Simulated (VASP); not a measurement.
Al6O:

```
Al O
1.0
     2.86000    0.00000    0.00000
    -1.43000    2.47683    0.00000
     0.00000    0.00000   13.80000
Al O
6 1
Cartesian
  1.4300 0.8256 5.7408
  0.0000 1.6512 8.0592
  1.4300 0.8256 12.7374
  0.0000 1.6512 1.0626
  0.0000 0.0000 3.3948
  0.0000 0.0000 10.4052
  0.0000 0.0000 0.0000
```

| Property | Result |
| --- | --- |
| Program | VASP 6.6.1 |
| Task | relaxation of cell and atoms |
| Functional | PBE |
| Potentials or basis | VASP PAW PBE potentials, release 64 (Al, O) |
| Cutoff | 600 eV |
| k mesh | 6 × 6 × 2 |
| Occupations | gaussian, width 0.2 eV |
| Spin | no spin polarisation |

At the start: pressure 12.1 GPa; volume 13.97 Å³/atom.

Task: How do energy, volume and symmetry change on relaxing?

Result: Over 12 steps the energy falls by 294.9 meV/atom and the volume is 14.50 Å³/atom (+3.8 %); space group P-3m1 (No. 164, to 0.1 Å) before and after.

Step by step:
| step | energy change (eV) | largest force (eV/Å) | pressure (GPa) | volume (Å³) |
| --- | --- | --- | --- | --- |
| 1 | 0.0000 | 5.3766 | 12.10 | 97.76 |
| 2 | -1.6461 | 0.5335 | -6.96 | 113.41 |
| 3 | -1.6990 | 0.7708 | -5.17 | 110.99 |
| 4 | -1.6995 | 0.8544 | -4.95 | 110.72 |
| 5 | -1.9382 | 0.6210 | -1.95 | 104.80 |
| 6 | -1.9537 | 0.6767 | -0.76 | 103.08 |
| 7 | -2.0015 | 0.4405 | 0.60 | 101.47 |
| 8 | -2.0102 | 0.2807 | 1.62 | 100.42 |
| 9 | -2.0427 | 0.2608 | 0.14 | 101.74 |
| 10 | -2.0480 | 0.2667 | -0.69 | 102.55 |
| 11 | -2.0619 | 0.1150 | -0.24 | 101.89 |
| 12 | -2.0644 | 0.0231 | 0.04 | 101.49 |

Final structure:
```xyz
7
Lattice="2.8340 0.0000 0.0000 -1.4170 2.4544 0.0000 0.0000 0.0000 14.5915" Properties=species:S:1:pos:R:3 pbc="T T T"
Al    1.4170    0.8181    6.1311
Al    0.0000    1.6362    8.4605
Al    1.4170    0.8181   13.1495
Al    0.0000    1.6362    1.4420
Al    2.8340    0.0000    3.7672
Al   -1.4170    2.4544   10.8243
O     0.0000    0.0000    0.0000
```

Caveat: the k points lie up to 0.43 Å⁻¹ apart in the final cell; the highest band isn't always empty, so the run may have too few bands.

Time and hardware: the PBE cell relaxation behind this (7 atoms in its input) took 92 s of wall time on one MPI rank of Intel Xeon 6975P-C (Granite Rapids). The command was `mpirun -np 1 vasp_std > vasp.out`. The host was shared, so the time is rough.

A second look at the settings:

There is a warning in the output of the VASP run above:

```
Your highest band is occupied at some k-points! Unless you are
performing a calculation for an insulator or semiconductor, without
unoccupied bands, you have included TOO FEW BANDS!! Please increase
the parameter NBANDS in file INCAR to ensure that the highest band
is unoccupied at all k-points. It is always recommended to include
a few unoccupied bands to accelerate the convergence of
molecular-dynamics runs (even for insulators or semiconductors),
since the presence of unoccupied bands improves wavefunction
prediction and helps to suppress 'band-crossings'.
```

With 16 bands the highest one wasn't always empty. A run without an empty band can't tell whether further states should be occupied, and if they should, its results are off.

So the calculation was run again with this line in the INCAR, all else as before:

```
NBANDS = 23
```

The warning no longer appears.

|  | first run | second run |
| --- | --- | --- |
| relaxed volume per atom (Å³) | 14.50 | 14.50 |
| relaxed length of the first cell vector (Å) | 2.834 | 2.834 |
| relaxed length of the third cell vector (Å) | 14.592 | 14.588 |

Here the values hardly move, which could only be known by checking.

Both runs used VASP 6.6.1, the later one in a build with local bug fixes. The second took 209 s on one core of an Intel Xeon 6975P-C, on a shared host.
